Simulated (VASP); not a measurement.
A run of VASP 6.6.1 is set up as follows.

INCAR

```
SYSTEM = GeB4P
  PREC = Accurate
  ENCUT = 600
  EDIFF = 1E-7
  ISMEAR = 0
  SIGMA = 0.1
  LREAL = .FALSE.
  LASPH = .TRUE.
  NELM = 80
  ALGO = Normal
  ISIF = 3
  LWAVE = .FALSE.
  LCHARG = .FALSE.
  GGA = PE
  IBRION = 2
  NSW = 90
  EDIFFG = -0.04
```

The input KPOINTS:

```
regular mesh
0
G
  6 6 4
  0 0 0
```

The input POSCAR:

```
GeB4P
1.0
    2.9489572973      0.0000000000      0.0000000000
    0.0000000000      2.9489572973      0.0000000000
    0.0000000000      0.0000000000      6.5493224205
Ge B P
1 4 1
Direct
    0.0000000000      0.0000000000      0.0000000000
    0.5000000000      0.0000000000      0.7253296297
    0.0000000000      0.5000000000      0.2746703703
    0.5000000000      0.0000000000      0.2746703703
    0.0000000000      0.5000000000      0.7253296297
    0.5000000000      0.5000000000      0.5000000000
```

Potentials or basis: VASP PAW PBE potentials, release 64 (Ge_d, B, P).

The run is started by

```console
$ cat potpaw_PBE.64/Ge_d/POTCAR potpaw_PBE.64/B/POTCAR potpaw_PBE.64/P/POTCAR > POTCAR
$ mpirun -np 1 vasp_std > vasp.out
```

Task: What does it give for the relaxed cell?

Result: a = 2.921 Å, b = 2.921 Å, c = 6.753 Å, α = 90.00°, β = 90.00°, γ = 90.00°.

Task: What does it give for the relaxed volume?

Result: 9.61 Å³/atom.

Forces on the atoms (eV/Å):
```
Ge   0.000  0.000  0.000
B    0.000  0.000 -0.018
B    0.000  0.000  0.018
B    0.000  0.000  0.018
B    0.000  0.000 -0.018
P    0.000  0.000  0.000
```

Caveat: the highest band isn't always empty, so the run may have too few bands.

The PBE cell relaxation behind this (6 atoms in its input) took 2.3 min on one MPI rank of Intel Xeon Platinum 8559C (Emerald Rapids). The host was shared, so the time is rough.

Checking the settings:

The output of the VASP run above holds a warning:

```
Your highest band is occupied at some k-points! Unless you are
performing a calculation for an insulator or semiconductor, without
unoccupied bands, you have included TOO FEW BANDS!! Please increase
the parameter NBANDS in file INCAR to ensure that the highest band
is unoccupied at all k-points. It is always recommended to include
a few unoccupied bands to accelerate the convergence of
molecular-dynamics runs (even for insulators or semiconductors),
since the presence of unoccupied bands improves wavefunction
prediction and helps to suppress 'band-crossings'.
```

With 19 bands the highest one wasn't always empty. A run without an empty band can't tell whether further states should be occupied, and if they should, its results are off.

The run was repeated with this line in the INCAR, all else as before:

```
NBANDS = 27
```

The warning no longer appears.

|  | first run | second run |
| --- | --- | --- |
| relaxed volume per atom (Å³) | 9.61 | 9.61 |
| relaxed length of the first cell vector (Å) | 2.921 | 2.921 |
| relaxed length of the third cell vector (Å) | 6.753 | 6.753 |

Here the values hardly move, which could only be known by checking.

Both runs used VASP 6.6.1, the later one in a build with local bug fixes. The second took 167 s on one core of an Intel Xeon 6975P-C, on a shared host.
